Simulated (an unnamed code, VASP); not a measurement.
# Cross-check of HfS2 between VASP and the unnamed code, part 2 of 3

Wanted: the spread between two codes on one cell, functional and k mesh. The cell is taken from a series of runs on this material, whose earlier steps may have relaxed, scaled, displaced or heated it; both programs get it as it stands.

VASP 6.6.1 and the unnamed code.

So far: Set-up; VASP: zone-centre phonons, LDA, pair 1.

**2. VASP: zone-centre phonons, LDA, pair 1 (continued)**

Level of this step: LDA; plane waves and PAW (Hf_pv, S) (VASP).

Numbers of over 12 decimals in the logs are rounded to 6 here.

OUTCAR, selected parts (step 2):

```text
ion  position               nearest neighbor table
   1  0.000  0.000  0.000-   2 2.51   3 2.51   2 2.51   3 2.51   2 2.51   3 2.51
   2  0.667  0.333  0.742-   1 2.51   1 2.51   1 2.51
   3  0.333  0.667  0.258-   1 2.51   1 2.51   1 2.51

  LATTYP: Found a hexagonal cell.
 ALAT       =     3.5529879068
 C/A-ratio  =     1.5772892888

 Subroutine GETGRP returns: Found 12 space group operations
 (whereof 12 operations were pure point group operations)

The static configuration has the point symmetry D_3d.

 Found     24 irreducible k-points:

   k-points           NKPTS =     24   k-points in BZ     NKDIM =     24   number of bands    NBANDS=     17

   dimension x,y,z NGX =    28 NGY =   28 NGZ =   42
   dimension x,y,z NGXF=    56 NGYF=   56 NGZF=   84

   ENCUT  =  500.0 eV  36.75 Ry    6.06 a.u.   6.48  6.48 10.22*2*pi/ulx,y,z

   NELECT =      22.0000    total number of electrons

 k-points in reciprocal lattice and weights: Automatic mesh
   0.00000000  0.00000000  0.00000000       0.007
   0.16666667  0.00000000  0.00000000       0.042
   0.33333333 -0.00000000  0.00000000       0.042
   0.50000000  0.00000000  0.00000000       0.021
   0.16666667  0.16666667  0.00000000       0.042
   0.33333333  0.16666667  0.00000000       0.083
   0.33333333  0.33333333  0.00000000       0.014
   0.00000000  0.00000000  0.25000000       0.014
   0.16666667  0.00000000  0.25000000       0.042
[...]
0.33333333  0.16666667  0.50000000       0.083
   0.33333333  0.33333333  0.50000000       0.014

 average (electrostatic) potential at core
       1 -38.4669       2 -86.9871       3 -86.9871

  Total        0.0965184      0.0965184      0.1182976      0.0000000      0.0000000     -0.0000000
  in kB        2.5240475      2.5240475      3.0935935      0.0000000      0.0000000     -0.0000000
  external PRESSURE =       2.7138962 kB  Pullay stress =       0.0000000 kB

  energy-cutoff  :      500.00
  volume of cell :       61.27
      direct lattice vectors                 reciprocal lattice vectors
     3.552987907  0.000000000  0.000000000     0.281453252  0.162497111  0.000000000
    -1.776493953  3.076977787  0.000000000     0.000000000  0.324994221  0.000000000
     0.000000000  0.000000000  5.604089769     0.000000000  0.000000000  0.178441110

 POSITION                                       TOTAL-FORCE (eV/Angst)
 -----------------------------------------------------------------------------------
      0.00000      0.00000      0.00000         0.000000      0.000000      0.000000
      1.77649      1.02566      4.15906         0.000000      0.000000      0.048739
     -0.00000      2.05132      1.44503        -0.000000      0.000000     -0.048739
 -----------------------------------------------------------------------------------
    total drift:                                0.000000     -0.000000     -0.000000

 MACROSCOPIC STATIC DIELECTRIC TENSOR (including local field effects in DFT)
 ------------------------------------------------------
          15.486254     0.000000     0.000000
          -0.000000    15.486254     0.000000
           0.000000     0.000000     7.340392
 ------------------------------------------------------

 PIEZOELECTRIC TENSOR (including local field effects)  for field in x, y, z        (C/m^2)
          XX          YY          ZZ          XY          YZ          ZX
  --------------------------------------------------------------------------------
  x     0.00000     0.00000     0.00000     0.00000     0.00000     0.00000
  y     0.00000     0.00000     0.00000     0.00000     0.00000     0.00000
  z     0.00000     0.00000     0.00000     0.00000     0.00000     0.00000

 BORN EFFECTIVE CHARGES (including local field effects) (in |e|, cummulative output)
 ---------------------------------------------------------------------------------
 ion    1
    1     7.98650     0.00000     0.00000
    2     0.00000     7.98650     0.00000
    3     0.00000     0.00000     2.30406
 ion    2
    1    -3.99325     0.00000     0.00000
    2     0.00000    -3.99325     0.00000
    3     0.00000     0.00000    -1.15203
 ion    3
    1    -3.99325     0.00000     0.00000
    2     0.00000    -3.99325     0.00000
    3     0.00000     0.00000    -1.15203

 Eigenvectors and eigenvalues of the dynamical matrix
 ----------------------------------------------------

   1 f  =   10.105369 THz    63.493907 2PiTHz  337.078830 cm-1    41.792430 meV
             X         Y         Z           dx          dy          dz
      0.000000  0.000000  0.000000     0.000000   -0.000000    0.000000
      1.776494  1.025659  4.159061     0.000000   -0.000000   -0.707107
     -0.000000  2.051319  1.445028    -0.000000    0.000000    0.707107

   2 f  =    9.256014 THz    58.157252 2PiTHz  308.747399 cm-1    38.279782 meV
             X         Y         Z           dx          dy          dz
      0.000000  0.000000  0.000000     0.000000   -0.000000    0.514159
      1.776494  1.025659  4.159061     0.000000   -0.000000   -0.606482
     -0.000000  2.051319  1.445028    -0.000000    0.000000   -0.606482

   3 f  =    7.930482 THz    49.828688 2PiTHz  264.532406 cm-1    32.797824 meV
             X         Y         Z           dx          dy          dz
      0.000000  0.000000  0.000000     0.000000   -0.000000    0.000000
      1.776494  1.025659  4.159061     0.000005    0.707107   -0.000000
     -0.000000  2.051319  1.445028    -0.000005   -0.707107    0.000000

   4 f  =    7.930482 THz    49.828688 2PiTHz  264.532406 cm-1    32.797824 meV
             X         Y         Z           dx          dy          dz
      0.000000  0.000000  0.000000    -0.000000    0.000000    0.000000
      1.776494  1.025659  4.159061    -0.707107    0.000005   -0.000000
     -0.000000  2.051319  1.445028     0.707107   -0.000005   -0.000000

   5 f  =    4.326221 THz    27.182449 2PiTHz  144.307204 cm-1    17.891805 meV
             X         Y         Z           dx          dy          dz
      0.000000  0.000000  0.000000     0.000005    0.513726    0.000000
      1.776494  1.025659  4.159061    -0.000006   -0.606665    0.000000
     -0.000000  2.051319  1.445028    -0.000006   -0.606665    0.000000

   6 f  =    4.326221 THz    27.182449 2PiTHz  144.307204 cm-1    17.891805 meV
             X         Y         Z           dx          dy          dz
      0.000000  0.000000  0.000000     0.513726   -0.000005   -0.000000
      1.776494  1.025659  4.159061    -0.606665    0.000006    0.000000
     -0.000000  2.051319  1.445028    -0.606665    0.000006    0.000000

   7 f/i=    0.000322 THz     0.002022 2PiTHz    0.010735 cm-1     0.001331 meV
             X         Y         Z           dx          dy          dz
      0.000000  0.000000  0.000000    -0.000000   -0.000000    0.857695
      1.776494  1.025659  4.159061    -0.000000   -0.000000    0.363565
     -0.000000  2.051319  1.445028    -0.000000   -0.000000    0.363565

   8 f/i=    0.002034 THz     0.012777 2PiTHz    0.067833 cm-1     0.008410 meV
             X         Y         Z           dx          dy          dz
      0.000000  0.000000  0.000000     0.363397   -0.777192   -0.000000
      1.776494  1.025659  4.159061     0.153863   -0.329064   -0.000000
     -0.000000  2.051319  1.445028     0.153863   -0.329064   -0.000000

   9 f/i=    0.002034 THz     0.012777 2PiTHz    0.067833 cm-1     0.008410 meV
             X         Y         Z           dx          dy          dz
      0.000000  0.000000  0.000000    -0.777192   -0.363397   -0.000000
      1.776494  1.025659  4.159061    -0.329064   -0.153863   -0.000000
     -0.000000  2.051319  1.445028    -0.329064   -0.153863   -0.000000

 MACROSCOPIC STATIC DIELECTRIC TENSOR IONIC CONTRIBUTION
 ------------------------------------------------------
          52.186012     0.000000     0.000000
           0.000000    52.186012    -0.000000
           0.000000    -0.000000     0.947973
 ------------------------------------------------------

 ELASTIC MODULI CONTR FROM IONIC RELAXATION (kBar)
 Direction    XX          YY          ZZ          XY          YZ          ZX
 --------------------------------------------------------------------------------
 XX        -550.1117   -333.1397   -697.9110      0.0000    308.0315     -0.0000
 YY        -333.1397   -550.1117   -697.9110     -0.0000   -308.0315      0.0000
 ZZ        -697.9110   -697.9110  -1102.9242     -0.0000      0.0000      0.0000
 XY           0.0000     -0.0000     -0.0000   -108.4860     -0.0000    282.1024
 YZ         308.0315   -308.0315      0.0000     -0.0000   -874.6146      0.0000
 ZX          -0.0000      0.0000      0.0000    282.1024      0.0000   -733.5673
 --------------------------------------------------------------------------------

 PIEZOELECTRIC TENSOR IONIC CONTR  for field in x, y, z        (C/m^2)
          XX          YY          ZZ          XY          YZ          ZX
  --------------------------------------------------------------------------------
  x    -0.00000     0.00000    -0.00000     0.00000     0.00000    -0.00000
  y    -0.00000     0.00000    -0.00000    -0.00000     0.00000     0.00000
  z     0.00000     0.00000     0.00000    -0.00000     0.00000     0.00000
```

**3. The unnamed code: zone-centre phonons, LDA, pair 1**

The unnamed code runs on its default PAW (the set named soft_2) files.

The same cell, functional (in two slightly different forms) and mesh now go to the unnamed code.

The input, input.yaml:

```yaml
crystal:
  lattice:
    - [3.5529879068, 0.0, 0.0]
    - [-1.7764939534, 3.0769777867, 0.0]
    - [0.0, 0.0, 5.6040897687]
  atoms:
    - { symbol: Hf, position: [0.0, 0.0, 0.0] }
    - { symbol: S, position: [0.6666666667, 0.3333333333, 0.7421475175] }
    - { symbol: S, position: [0.3333333333, 0.6666666667, 0.2578524825] }
kpoints:
  mp_grid: { grid: [6, 6, 4] }
hamiltonian:
  xc: lda
scf:
  occupations: { method: fixed }
output:
  eigenvalues: true
basis:
  ecutwfc: 260.0
phonons:
  method: dfpt
  dielectric: true
  rigid_motions: translations
```

The run is started by

```console
dft run input.yaml --threads 8 --pin off --max-ram 14336MiB --backend cpu --events-out ev --progress --plain --runs-dir out
```

The program printed:

```text
Warning: basis.ecutwfc = 260 eV is below the records' recommended 420 eV, and the density's cutoff is lower with it unless basis.ecutrho_ratio is high enough to keep the records' density cutoff: compare with a run at a higher cutoff
Engine: dft, aarch64-unknown-linux-gnu
Pseudopotentials: kind: paw
Pseudopotential: Hf, paw, valence charge 26, recommended cutoff 420 eV (normal), Hf.paw
Pseudopotential: S, paw, valence charge 6, recommended cutoff 420 eV (normal), S.paw
Functional definition: SPW92
[... 7 lines left out ...]
Non-local potential: Hf, projectors of the file, l = 0: 3, l = 1: 2, l = 2: 2, l = 3: 3
Non-local potential: S, projectors of the file, l = 0: 2, l = 1: 2, l = 2: 2
PAW form: soft (Blöchl's): semilocal exchange-correlation on the pseudo side does not see the compensation charge
PAW frozen core: Hf, regenerated for the run's functional, and the local potential with it (the file was generated under x = pbe(κ = 0.804, μ = 0.219515), c = pbe(β = 0.066725))
PAW frozen core: S, regenerated for the run's functional, and the local potential with it (the file was generated under x = pbe(κ = 0.804, μ = 0.219515), c = pbe(β = 0.066725))
PAW one-centre angular grid: Hf, 590 points (default); XC on 64 Gauss nodes
PAW one-centre angular grid: S, 110 points (default); XC on 64 Gauss nodes
Initial density: superposition of atomic densities (neutral atoms: chi_scale 0, normalization atom), corrected by the library's trained network
Initial wavefunctions: pseudopotential atomic-orbital guess
Functional: x = slater, c = lda
SCF iter   1: F=—  HF=-17220.043645 eV  |F-HF|=—  |Δ(HF+E_count)|=         —  Δρ=8.14e-3  dr2=3.91e-2  ethr=1.77e-3  ⟨swp⟩=4.4  Hψ=3812  notcnv=0  defer=62
preconditioner: auto → Resta (q_TF=auto, 2.520 Å⁻¹)  ε∞=5.9  [insulator: Δε(μ)=0.358 eV  Ē_g=11.752 eV  n_scr=22 (ndim 8)  ℏωp=26.0 eV  f_vac=0.028  ε∞_Penn≈5.9]
SCF iter   2: F=—  HF=-17219.885320 eV  |F-HF|=—  |Δ(HF+E_count)|=   1.58e-1  Δρ=5.29e-3  dr2=2.52e-2  ethr=1.03e-4  ⟨swp⟩=2.0  Hψ=2449  notcnv=0  defer=89
SCF iter   3: F=—  HF=-17219.870364 eV  |F-HF|=—  |Δ(HF+E_count)|=   1.50e-2  Δρ=2.28e-3  dr2=2.55e-3  ethr=6.63e-5  ⟨swp⟩=2.0  Hψ=2071  notcnv=0  defer=91
SCF iter   4: F=—  HF=-17219.868576 eV  |F-HF|=—  |Δ(HF+E_count)|=   1.79e-3  Δρ=6.35e-4  dr2=2.64e-4  ethr=6.71e-6  ⟨swp⟩=3.0  Hψ=2071  notcnv=0  defer=91
SCF iter   5: F=—  HF=-17219.868467 eV  |F-HF|=—  |Δ(HF+E_count)|=   1.09e-4  Δρ=1.50e-4  dr2=2.27e-5  ethr=6.95e-7  ⟨swp⟩=2.0  Hψ=1934  notcnv=0  defer=79
SCF iter   6: F=—  HF=-17219.868473 eV  |F-HF|=—  |Δ(HF+E_count)|=   5.12e-6  Δρ=3.41e-5  dr2=1.63e-6  ethr=5.98e-8  ⟨swp⟩=2.0  Hψ=1957  notcnv=0
SCF iter   7: F=—  HF=-17219.868469 eV  |F-HF|=—  |Δ(HF+E_count)|=   3.65e-6  Δρ=8.09e-6  dr2=5.55e-8  ethr=4.30e-9  ⟨swp⟩=2.0  Hψ=1361  notcnv=0
SCF iter   8: F=—  HF=-17219.868469 eV  |F-HF|=—  |Δ(HF+E_count)|=   1.33e-8  Δρ=1.51e-6  dr2=2.01e-9  ethr=1.46e-10  ⟨swp⟩=2.0  Hψ=1693  notcnv=0
SCF iter   9: F=—  HF=-17219.868469 eV  |F-HF|=—  |Δ(HF+E_count)|=  7.09e-10  Δρ=3.50e-7  dr2=1.00e-10  ethr=5.29e-12  ⟨swp⟩=2.1  Hψ=1425  notcnv=0
SCF iter  10: F=-17219.868469 eV  HF=-17219.868469 eV  |F-HF|=0.00e0  |Δ(HF+E_count)|=  2.18e-11  Δρ=7.77e-8  dr2=3.54e-12  ethr=1.00e-12  ⟨swp⟩=6.5  Hψ=5245  notcnv=0
SCF 1 converged in 10 iterations: F = -17219.868469 eV  dr2 = 3.54e-12
  greatest PAW one-centre occupation: 0.998 electrons in one spin orbital (limit 2), on the Hf atom at site 0 (counted from 0), in its partial waves of l = 3
NSCF: frozen V_eff on 13 k-points
DFPT response loops at Γ: preconditioner auto → Resta (q_TF=auto, 2.520 Å⁻¹)  ε∞=11.5 (no band partly filled); β = 1.00, the filter's whole step (`scf.mixing.beta` (0.50) is not read by the response loops at its default; to damp them type it under 1.00, their step now; it binds the ground state too); Broyden in place of MSR1
── the response to a field inside a basis, on 14×14×8 k-points: an SCF that follows is theirs, and a resumed run solves both again ──
Bands: 20, of which v1, the nominal top of the filled ones, is band 19 counted from 1 (18 counted from 0)
k-points: 420 of 1568 (irreducible under 4 space group operations)
Initial density: handed on by an earlier stage of this run
Initial wavefunctions: pseudopotential atomic-orbital guess (no wavefunctions were taken with the density)
Eigensolver: Dense (420 Hₖ)
SCF iter   1: F=—  HF=-17220.717472 eV  |F-HF|=—  |Δ(HF+E_count)|=         —  Δρ=6.33e-3  dr2=1.27e-2  ethr=1.00e-1
preconditioner: auto → Resta (q_TF=auto, 2.520 Å⁻¹)  ε∞=6.9  [insulator: Δε(μ)=0.580 eV  Ē_g=10.686 eV  n_scr=22 (ndim 8)  ℏωp=26.0 eV  f_vac=0.020  ε∞_Penn≈6.9]
SCF iter   2: F=—  HF=-17220.529365 eV  |F-HF|=—  |Δ(HF+E_count)|=   1.88e-1  Δρ=6.89e-3  dr2=3.27e-2  ethr=3.35e-5
SCF iter   3: F=—  HF=-17220.521980 eV  |F-HF|=—  |Δ(HF+E_count)|=   7.38e-3  Δρ=2.66e-3  dr2=3.61e-3  ethr=3.35e-5
SCF iter   4: F=—  HF=-17220.520165 eV  |F-HF|=—  |Δ(HF+E_count)|=   1.82e-3  Δρ=7.27e-4  dr2=3.61e-4  ethr=9.51e-6
SCF iter   5: F=—  HF=-17220.519977 eV  |F-HF|=—  |Δ(HF+E_count)|=   1.88e-4  Δρ=1.20e-4  dr2=8.01e-6  ethr=9.50e-7
SCF iter   6: F=—  HF=-17220.519981 eV  |F-HF|=—  |Δ(HF+E_count)|=   3.09e-6  Δρ=2.35e-5  dr2=3.53e-7  ethr=2.11e-8
SCF iter   7: F=-17220.519980 eV  HF=-17220.519980 eV  |F-HF|=3.73e-9  |Δ(HF+E_count)|=   5.47e-8  Δρ=4.20e-6  dr2=1.42e-8  ethr=9.30e-10
SCF 1 converged in 7 iterations: F = -17220.519980 eV  dr2 = 1.42e-8
DFPT response loops at Γ: preconditioner auto → Resta (q_TF=auto, 2.520 Å⁻¹)  ε∞=10.1 (no band partly filled); β = 1.00, the filter's whole step (`scf.mixing.beta` (0.50) is not read by the response loops at its default; to damp them type it under 1.00, their step now; it binds the ground state too); Broyden in place of MSR1
WARN: field response: ε∞ stands inside a basis, on 14×14×8 points; the force constants stand on the 6×6×4 k-mesh, whose period is 9.97 times the interband length at k = (0.0000, -0.5000, 0.0000), direct gap 2.364 eV, under 14: take them and everything formed from them as unconverged, and compare with a denser kpoints.mp_grid
SCF converged after 10 iterations
Free energy (F): -17219.868469 eV
Harris-Foulkes:  -17219.868469 eV  (|F-HF|=0.00e0)
Internal energy: -17219.868469 eV  (E = F + TS)
E sigma→0 (E₀):  -17219.868469 eV
Fermi energy:    10.486334 eV
--- Per-component energies (eV) ---
  E_band       = -191.029204
  E_kinetic    = 640.877170
  E_local      = -7819.502421  (includes V_loc(G=0)·N_el)
  E_nonlocal   = -1145.383460
  E_hartree    = 3616.855858
  E_xc         = -491.299292
  E_vxc        = -443.619078  (∫ρ·V_xc dr)
  E_paw        = -7851.084929  (= ΣΔE_a)
  E_vpaw       = 1342.886972  (= ΣTr[D̂ρ^β])
  E_aug_tail   = 0.000027  (compensation charges beyond the density's cutoff)
  E_ewald      = -4173.095060
  E_core_change = 2.763638  (= ΣΔE_core)
  E_smearing   = -0.000000  (= −TS)
  E_closure    = 0.000000  (closes the sum)
  Σ components = -17219.868469   (vs F -17219.868469, Δ=0.00e0)
--- Band table (eV; the first three rows and the last of 47) ---
  k-point 0: bands = [... 15 lower, 7.2806, 10.2315, 10.2315, 10.4863, 12.0205, 12.0205, 12.5546, 15.4508]
  k-point 1: bands = [... 15 lower, 7.3159, 9.3162, 10.1031, 10.1031, 11.9843, 11.9843, 12.8568, 15.7881]
  k-point 2: bands = [... 15 lower, 7.3530, 7.9606, 9.9812, 9.9812, 11.9501, 11.9501, 12.9483, 16.1856]
  k-point 46: bands = [... 15 lower, 7.3437, 7.6632, 8.0307, 8.5522, 12.2007, 13.4294, 14.3149, 15.7256]
--- Phonons (Γ-DFPT): 4 representative perturbations + reference, on 47 of 144 k-points (Σ response iterations 12) ---
  k mesh reduced under 2 symmetry operations, with k and −k counted as one. Each operation leaves every solved perturbation unchanged. A smaller set is not considered because the run solves the response to a homogeneous field
  ASR residual: 2.880e-5 → 0.000e0 eV/Å²; symmetrization residual: 2.664e-6 eV/Å²
  ASR residual per site (eV/Å²): 2.88e-5 7.28e-6 7.28e-6
  Γ frequencies (cm⁻¹): 0.00 0.00 0.00 142.03 142.03 264.92 264.92 306.77 336.57
  ε∞ (high-frequency dielectric tensor):
       12.432699    -0.000000     0.000000
        0.000000    12.432699     0.000000
        0.000000     0.000000     7.180307
  ε⁰ (static dielectric tensor: ions relaxed, cell fixed):
       52.793981     0.000000     0.000000
        0.000000    52.793981    -0.000000
        0.000000    -0.000000     8.077251
  ε⁰ − ε∞ (ionic part):
       40.361282     0.000000     0.000000
        0.000000    40.361282    -0.000000
        0.000000    -0.000000     0.896943
  softest optical mode at Γ: 142.03 cm⁻¹; the repairs (sum rule, projections) moved no ω² at Γ by more than (0.51 cm⁻¹)²
  Born effective charges Z* (e; rows j = field, columns β = displacement):
    site 0:
         6.91533   -0.00000    0.00000
         0.00000    6.91533    0.00000
         0.00000   -0.00000    2.22661
    site 1:
        -3.45767    0.00000   -0.00000
        -0.00000   -3.45767   -0.00000
        -0.00000    0.00000   -1.11330
    site 2:
        -3.45767    0.00000   -0.00000
        -0.00000   -3.45767   -0.00000
        -0.00000    0.00000   -1.11330
  Z* charge neutrality: 2.777e-2 e pre-enforcement
  solved inside a basis spanned on kpoints, on 14×14×8 k-points, its susceptibility summed on 16×16×10: ε∞ is read to err by 8.1e-2, Z* by 8.8e-2 e (field_mesh: kpoints solves on kpoints); Z* is corrected for what the basis lacks
  optical modes at Γ without the LO–TO term, one row a degenerate level:
      ω (cm⁻¹)  modes    IR ((D/Å)²/amu)
        142.03      2            46.7759
        264.92      2             0.0000
        306.77      1             2.4247
        336.57      1             0.0000
  optical modes at Γ + LO–TO along q̂ = [1.0000, 0.0000, 0.0000]:
      ω (cm⁻¹)  modes    IR ((D/Å)²/amu)
        142.03      1            23.3880
        264.92      2             0.0000
[...]
optical modes at Γ + LO–TO along q̂ = [0.0000, 1.0000, 0.0000]:
      ω (cm⁻¹)  modes    IR ((D/Å)²/amu)
[...]
264.92      2             0.0000
        292.68      1            23.3880
        306.77      1             2.4247
        336.57      1             0.0000
  optical modes at Γ + LO–TO along q̂ = [0.0000, 0.0000, 1.0000]:
      ω (cm⁻¹)  modes    IR ((D/Å)²/amu)
        142.03      2            46.7759
        264.92      2             0.0000
        325.37      1             2.4247
        336.57      1             0.0000
```

Run time: 51 s. Hardware: 8 threads of Arm Neoverse V2, shared host; peak memory 2.7 GiB.

Reading the cycles: dr2 is the Hartree energy of the density residual (eV), the measure of convergence; HF is the Harris–Foulkes estimate of the energy, which meets the free energy F at convergence.

**Rerun: too coarse a k mesh for the dielectric tensor**

The dielectric tensor of VASP's phonon run of HfS2 at LDA with 20.42 Å³ of cell an atom comes from a 6×6×4 mesh. It converges far more slowly with the k mesh than the energy does, because the transitions with the least energy weigh most and often lie in a small part of the zone. VASP doesn't warn of that, so only denser meshes can show it.

The rerun has a denser mesh (without the modes, to save time). Changes to INCAR:

```diff
-IBRION = 8
```

KPOINTS:

```
Automatic mesh
0
Gamma
24 24 16
0 0 0
```

VASP rounds the bands to 24 for these ranks. The runs side by side:

| run | k mesh | ε∞ xx | Born charge xx of the first Hf (e) | Born charge zz of the first Hf (e) | Born charge xx of the first S (e) |
| --- | --- | --- | --- | --- | --- |
| first run | 6×6×4 | 15.486 | 7.987 | 2.304 | -3.993 |
| the same again | 6×6×4 | 15.486 | 7.987 | 2.304 | -3.993 |
| test | 9×9×6 | 13.092 | 7.094 | 2.218 | -3.547 |
| test | 12×12×8 | 12.476 | 6.928 | 2.210 | -3.464 |
| test | 18×18×12 | 12.286 | 6.891 | 2.208 | -3.445 |
| rerun | 24×24×16 | 12.275 | 6.889 | 2.208 | -3.445 |

The last two rows agree within 0.011 in ε∞ and 0.002 e, so these results are converged in this setting to about that. The first run was on 2 MPI ranks of Intel Xeon Platinum 8559C (Emerald Rapids), shared host. The new runs used another build of VASP 6.6.1, on 16 MPI ranks of AMD EPYC (Zen 3) in a virtual machine, shared host.

ε∞ xx goes from 15.486 to 12.275 (-20.7 %), the Born charge xx of the first Hf goes from 7.987 to 6.889 e (-13.7 %) and the Born charge zz of the first Hf goes from 2.304 to 2.208 e (-4.1 %). The new values replace the first ones. Whatever else rests on the first run is still printed as it gave it, and may be off too.

(Part 2 of 3 ends here.)

[Lines on the potential files, build, host, timing and source positions are cut from VASP's logs without a mark.]

[Logs are printed without paths, hosts, clocks, repeated set-up lines and the standing remarks that a program may print on its own settings, such as how far it seeks lower states.]

[Hosts, paths, dates, database ids (printed as entryN), source tags and the programs' standing remarks are cut or masked in the printed files.]

[VASP runs that did not converge can be left out without a line of their own.]
